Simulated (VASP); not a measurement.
# Ga2PN (P1) in VASP: relaxation of cell and atoms with PBE

Aim: the relaxation of cell and atoms of Ga2PN with PBE.

Program: VASP 6.6.1. These are calculated values, not measurements. Logs are shortened: lines on timing, memory, paths and dates and some standing lists are left out, and cuts for length are marked.

## (1) The crystal as given

The typed cell holds 8 atoms: a = 6.172 Å, b = 6.156 Å, c = 6.130 Å, α = 130.72°, β = 131.43°, γ = 72.25°.

The cell was built by a generator and needn't be a form met in nature.

## (2) Relaxation of cell and atoms, PBE

File INCAR:

```
  ALGO = Fast
  EDIFF = 1E-5
  EDIFFG = -0.03
  ENCUT = 520
  GGA = PE
  IBRION = 2
  ISIF = 3
  ISMEAR = 0
  ISYM = 0
  KPAR = 4
  LASPH = T
  LCHARG = F
  LREAL = Auto
  LWAVE = F
  NELM = 80
  NSW = 110
  PREC = Normal
  SIGMA = 0.05
```

File KPOINTS:

```
k-points
0
Gamma
  5 5 5
```

File POSCAR:

```
Ga2PN
1.0
   -2.5939185800      2.5553203200      4.9841127600
    2.5766856500     -2.5523162600      4.9737978700
    2.5453246500      2.5037223300     -4.9825815800
Ga P N
4 2 2
Direct
    0.5862780800      0.6315213800      0.4504089300
    0.1905303700      0.1198387900      0.5590480100
    0.8627172300      0.4193049800      0.0400953000
    0.3742375000      0.8070962800      0.9204439100
    0.9887183800      0.0031937800      0.9862990100
    0.7568032400      0.2567229500      0.5097788100
    0.4879076400      0.5044302000      0.9918294000
    0.2330088400      0.7495513400      0.4912328400
```

Potentials or basis: VASP PAW PBE potentials, release 64 (Ga_d, P, N).

Command:

```
$ cat potpaw_PBE.64/Ga_d/POTCAR potpaw_PBE.64/P/POTCAR potpaw_PBE.64/N/POTCAR > POTCAR
$ mpirun -np 4 vasp_std > vasp.out
```

OUTCAR:

```text
EDIFF = 1E-5
   EDIFFG = -0.03
   ENCUT = 520
   GGA = PE
   IBRION = 2
   ISIF = 3
   ISMEAR = 0
   ISYM = 0
   LASPH = T
   LREAL = Auto
   NELM = 80
   NSW = 110
   PREC = Normal

 ion  position               nearest neighbor table
   1  0.586  0.632  0.450-   7 2.01   8 2.21   5 2.25   6 2.38
   2  0.191  0.120  0.559-   8 2.00   7 2.01   6 2.42   5 2.42
   3  0.863  0.419  0.040-   8 2.03   7 2.07   5 2.30   6 2.31
   4  0.374  0.807  0.920-   8 1.93   7 2.00   6 2.44   5 2.48
   5  0.989  0.003  0.986-   1 2.25   3 2.30   2 2.42   4 2.48
   6  0.757  0.257  0.510-   3 2.31   1 2.38   2 2.42   4 2.44
   7  0.488  0.504  0.992-   4 2.00   2 2.01   1 2.01   3 2.07
   8  0.233  0.750  0.491-   4 1.93   2 2.00   3 2.03   1 2.21

IMPORTANT INFORMATION: All symmetrisations will be switched off!
NOSYMM: (Re-)initialisation of all symmetry stuff for point group C_1.

----------------------------------------------------------------------------------------

                                     Primitive cell

  volume of cell :     129.0049

  direct lattice vectors                    reciprocal lattice vectors
    -2.593918580  2.555320320  4.984112760     0.002047327  0.197655145  0.100366588
     2.576685650 -2.552316260  4.973797870     0.195426156  0.001846642  0.100760316
     2.545324650  2.503722330 -4.982581580     0.197129599  0.199559273  0.000280946

  length of vectors
     6.172475641  6.155671570  6.129716330     0.221687167  0.219880499  0.280506793

  position of ions in fractional coordinates (direct lattice)
     0.586278080  0.631521380  0.450408930
     0.190530370  0.119838790  0.559048010
     0.862717230  0.419304980  0.040095300
     0.374237500  0.807096280  0.920443910
     0.988718380  0.003193780  0.986299010
     0.756803240  0.256722950  0.509778810
     0.487907640  0.504430200  0.991829400
     0.233008840  0.749551340  0.491232840

  ion indices of the primitive-cell ions
   primitive index   ion index
                 1           1
                 2           2
                 3           3
                 4           4
                 5           5
                 6           6
                 7           7
                 8           8

----------------------------------------------------------------------------------------

 KPOINTS: k-points

Automatic generation of k-mesh.
 Grid dimensions read from file:
 generate k-points for:    5    5    5

 Generating k-lattice:

  Cartesian coordinates                     Fractional coordinates (reciprocal lattice)
     0.000409465  0.039531029  0.020073318     0.200000000  0.000000000  0.000000000
     0.039085231  0.000369328  0.020152063     0.000000000  0.200000000  0.000000000
     0.039425920  0.039911855  0.000056189     0.000000000 -0.000000000  0.200000000

  Length of vectors
     0.044337433  0.043976100  0.056101359

  Shift w.r.t. Gamma in fractional coordinates (k-lattice)
     0.000000000  0.000000000  0.000000000

 Subroutine IBZKPT returns following result:
 ===========================================

 Found     63 irreducible k-points:

 Following reciprocal coordinates:
            Coordinates               Weight
  0.000000  0.000000  0.000000      1.000000
  0.200000 -0.000000  0.000000      2.000000
  0.400000 -0.000000  0.000000      2.000000
 -0.000000  0.200000 -0.000000      2.000000
  0.200000  0.200000 -0.000000      2.000000
  0.400000  0.200000  0.000000      2.000000
[... 16 lines left out ...]
 -0.200000  0.200000  0.200000      2.000000
  0.000000  0.400000  0.200000      2.000000
 [... further k-points ...]
   k-points           NKPTS =     63   k-points in BZ     NKDIM =     63   number of bands    NBANDS=     43
   number of dos      NEDOS =    301   number of ions     NIONS =      8
   total plane-waves  NPLWV =  46656
   dimension x,y,z NGX =    36 NGY =   36 NGZ =   36
   dimension x,y,z NGXF=    72 NGYF=   72 NGZF=   72
   ions per type =               4   2   2
   NGX,Y,Z   is equivalent  to a cutoff of   9.70,  9.72,  9.76 a.u.
   NGXF,Y,Z  is equivalent  to a cutoff of  19.39, 19.45, 19.53 a.u.
 SYSTEM =  unknown system
   PREC   = normal    normal or accurate (medium, high low for compatibility)
   ISTART =      0    job   : 0-new  1-cont  2-samecut
   ICHARG =      2    charge: 1-file 2-atom 10-const
   ISPIN  =      1    spin polarized calculation?
   LNONCOLLINEAR =      F non collinear calculations
   LSORBIT =      F    spin-orbit coupling
   LASPH  =      T    aspherical Exc in radial PAW
   ENCUT  =  520.0 eV  38.22 Ry    6.18 a.u.  11.48 11.45 11.40*2*pi/ulx,y,z
   NELM   =     80;   NELMIN=  2; NELMDL= -5     # of ELM steps
   EDIFF  = 0.1E-04   stopping-criterion for ELM
   LREAL  =      T    real-space projection
   EDIFFG = -.3E-01   stopping-criterion for IOM
   NSW    =    110    number of steps for IOM
   IBRION =      2    ionic relax: 0-MD 1-quasi-New 2-CG
   NFREE  =      1    steps in history (QN), initial steepest desc. (CG)
   ISIF   =      3    stress and relaxation
   ISYM   =      0    0-nonsym 1-usesym 2-fastsym
   POTIM  = 0.5000    time-step for ionic-motion
   TEBEG  =    0.0;   TEEND  =   0.0 temperature during run
   PSTRESS=    0.0 pullay stress
   NELECT =      72.0000    total number of electrons
   NUPDOWN=      -1.0000    fix difference up-down
   EMIN   =  10.00;   EMAX   =-10.00  energy-range for DOS
   EFERMI =   0.00;   METHOD = LEGACY
   ISMEAR =     0;   SIGMA  =   0.05  broadening in eV -4-tet -1-fermi 0-gaus
   EFERMI_NEDOS =   21; number of points for ismear=-14 and -15
   IALGO  =     68    algorithm
   IMIX   =      4    mixing-type and parameters
     AMIX     =   0.40;   BMIX     =  1.00
     AMIX_MAG =   1.60;   BMIX_MAG =  1.00
  volume/ion in A,a.u.               =      16.13       108.82
  Fermi-wavevector in a.u.,A,eV,Ry     =   1.347877  2.547118 24.718693  1.816773
  Thomas-Fermi vector in A             =   2.475592
   LORBIT       =      0    0 simple, 1 ext, 2 COOP (PROOUT), +10 PAW based schemes
   GGA     = PE    functional components
   LHFCALC =     F    Hartree Fock is set to
   AEXX    =    0.0000 exact exchange contribution
   IVDW    =     0    specifies the selected vdW correction
   LEPSILON=     F    determine dielectric tensor
   LRPA    =     F    only Hartree local field effects (RPA)
 conjugate gradient relaxation of ions
 non-spin polarized calculation
 RMM-DIIS sequential band-by-band and
 Gauss-broadening in eV      SIGMA  =   0.05
  energy-cutoff  :      520.00
  volume of cell :      129.00
 maximum number of plane-waves:      3507
   NGX = 23   NGY = 23   NGZ = 23

--------------------------------------- Ionic step        1  -------------------------------------------

 number of electron      72.0000000 magnetization

 Free energy of the ion-electron system (eV)
  ---------------------------------------------------
  ext. energy  EPLUGINS =         0.00000000
  ---------------------------------------------------
  free energy    TOTEN  =       -41.16249086 eV

  energy without entropy =      -41.16249086  energy(sigma->0) =      -41.16249086

------------------------ aborting loop because EDIFF is reached ----------------------------------------

  FORCE on cell =-STRESS in cart. coord.  units (eV):
  Direction    XX          YY          ZZ          XY          YZ          ZX
  --------------------------------------------------------------------------------------
  -------------------------------------------------------------------------------------
  Total       -1.6565479     -0.9178210     -0.9859730      1.8965391     -0.7161108      0.7408390
  in kB      -20.5735140    -11.3988869    -12.2453017     23.5540873     -8.8937453      9.2008579
  external PRESSURE =     -14.7392342 kB  Pullay stress =       0.0000000 kB
[... 107 lines left out ...]
  FREE ENERGIE OF THE ION-ELECTRON SYSTEM (eV)
  ---------------------------------------------------
  free  energy   TOTEN  =       -41.4456675507 eV

  energy  without entropy=      -41.4456675507  energy(sigma->0) =      -41.44566755

[... ionic steps 4 to 12 ...]

--------------------------------------- Ionic step       13  -------------------------------------------

 number of electron      72.0000003 magnetization

------------------------ aborting loop because EDIFF is reached ----------------------------------------

  FORCE on cell =-STRESS in cart. coord.  units (eV):
  Direction    XX          YY          ZZ          XY          YZ          ZX
  --------------------------------------------------------------------------------------
  -------------------------------------------------------------------------------------
  Total        0.0634647      0.0039276      0.0013821     -0.0490759     -0.0478403      0.0427456
  in kB        0.8070935      0.0499477      0.0175764     -0.6241081     -0.6083955      0.5436051
  external PRESSURE =       0.2915392 kB  Pullay stress =       0.0000000 kB
[... 69 lines left out ...]
  energy  without entropy=      -41.4853587647  energy(sigma->0) =      -41.48535876

--------------------------------------- Ionic step       15  -------------------------------------------

 number of electron      72.0000003 magnetization

 Free energy of the ion-electron system (eV)
  ---------------------------------------------------
  ext. energy  EPLUGINS =         0.00000000
  ---------------------------------------------------
  free energy    TOTEN  =       -41.48626779 eV

  energy without entropy =      -41.48626779  energy(sigma->0) =      -41.48626779

 E-fermi :   5.1737     XC(G=0): -10.6079

 val. band max:        4.9501834686   @ k =   0.0000   0.0000   0.0000
 cond. band min:       6.0805829899   @ k =   0.0000   0.0000   0.0000
 fundamental gap:      1.1303995213
 Fermi energy:         5.1737422289

 k-point     1 :       0.0000    0.0000    0.0000
  band No.  band energies     occupation
      1     -10.6126      2.00000
      2     -10.2543      2.00000
      3      -9.3687      2.00000
      4      -9.2599      2.00000
      5      -9.2467      2.00000
      6      -9.2462      2.00000
[... 1093 lines left out ...]
     42      10.2438      0.00000
     43      10.7884      0.00000

 [... further k-points ...]

------------------------ aborting loop because EDIFF is reached ----------------------------------------

  FORCE on cell =-STRESS in cart. coord.  units (eV):
  Direction    XX          YY          ZZ          XY          YZ          ZX
  --------------------------------------------------------------------------------------
  -------------------------------------------------------------------------------------
  Total        0.1626912      0.0962057      0.1098570      0.0367063     -0.0101292      0.0021072
  in kB        2.0657816      1.2215772      1.3949158      0.4660799     -0.1286161      0.0267560
  external PRESSURE =       1.5607582 kB  Pullay stress =       0.0000000 kB
[... 23 lines left out ...]
  FREE ENERGIE OF THE ION-ELECTRON SYSTEM (eV)
  ---------------------------------------------------
  free  energy   TOTEN  =       -41.4862677916 eV

  energy  without entropy=      -41.4862677916  energy(sigma->0) =      -41.48626779

 reached required accuracy - stopping structural energy minimisation
```

Run time: 5.2 min. Hardware: 4 MPI ranks of Intel Xeon 6975P-C (Granite Rapids), shared host; peak memory 0.35 GiB.

Results:

```
Free energy                            : -41.4863 eV
Relaxed volume                         : 15.77 Å³/atom
Relaxed cell                           : a = 6.105 Å, b = 6.104 Å, c = 6.102 Å, α = 131.16°, β = 131.12°, γ = 71.58°
Space group after relaxing (to 0.05 Å) : I-42d (No. 122)
Energy gained by relaxing              : 40.5 meV/atom
Ionic steps                            : 15
Pressure after relaxing                : 0.2 GPa
Largest force after relaxing           : 0.026 eV/Å
Band gap on the k mesh                 : 1.13 eV, direct
```

Forces in eV/Å, atoms in the order of the input:
```
Ga  -0.001 -0.002 -0.020
Ga  -0.017  0.005 -0.007
Ga  -0.018  0.005  0.004
Ga   0.003  0.011  0.013
P    0.022  0.006  0.012
P    0.011 -0.002 -0.006
N   -0.010 -0.014 -0.003
N    0.010 -0.010  0.008
```

Step by step:
```
step  energy change (eV)  largest force (eV/Å)  pressure (GPa)  volume (Å³)
   1              0.0000                1.3993           -1.47       129.00
   2             -0.2815                0.4718           -0.02       126.23
   3             -0.2832                0.4235           -0.09       126.02
   4             -0.3115                0.2299            0.45       125.62
   5             -0.3124                0.2262            0.47       125.55
   6             -0.3202                0.0879           -0.35       126.35
   7             -0.3203                0.0896           -0.32       126.40
   8             -0.3204                0.0942           -0.52       126.51
   9             -0.3204                0.1042           -0.15       126.44
  10             -0.3204                0.0934           -0.36       126.49
  11             -0.3227                0.0644            0.02       126.05
  12             -0.3229                0.0611            0.41       125.93
  13             -0.3228                0.0860            0.03       125.98
  14             -0.3229                0.0561            0.21       125.95
  15             -0.3238                0.0256            0.16       126.18
```

Final structure:
```
Ga P N
1.0
    -2.52252    2.52656    4.95170
     2.52451   -2.52376    4.95161
     2.52163    2.52330   -4.95030
Ga P N
4 2 2
Cartesian
  1.2508 0.9574 3.7309
  1.2499 1.5321 -1.2240
  -0.9840 1.2427 6.2032
  3.4831 1.2413 1.2528
  2.5109 2.5065 4.9666
  -0.0140 2.5050 2.4909
  2.5114 2.5056 0.0155
  2.5097 -0.0188 2.4901
```

A second look at the settings:

There is a warning in the output of the VASP run above:

```
You have a (more or less) 'small supercell' and for smaller cells
it is recommended to use the reciprocal-space projection scheme!
The real-space optimization is not efficient for small cells and it
is also less accurate ...
Therefore, set LREAL=.FALSE. in the INCAR file.
```

LREAL = Auto evaluates the projectors on a real-space grid. That approximation is meant to save time in large cells, and LREAL = .FALSE. avoids its error.

The run was repeated with this line in the INCAR, all else as before:

```
LREAL = .FALSE.
```

The warning no longer appears.

|  | first run | second run |
| --- | --- | --- |
| energy per atom, σ → 0 (eV) | -5.1858 | -5.1860 |
| relaxed volume per atom (Å³) | 15.77 | 15.77 |
| relaxed length of the first cell vector (Å) | 6.105 | 6.104 |
| relaxed length of the second cell vector (Å) | 6.104 | 6.106 |
| relaxed length of the third cell vector (Å) | 6.102 | 6.104 |
| gap on the k mesh (eV) | 1.13 | 1.13 |

Here the values hardly move, which could only be known by checking.

Both runs used VASP 6.6.1, the later one in a build with local bug fixes. The second took 20 min on one core of an Intel Xeon 6975P-C, on a shared host.
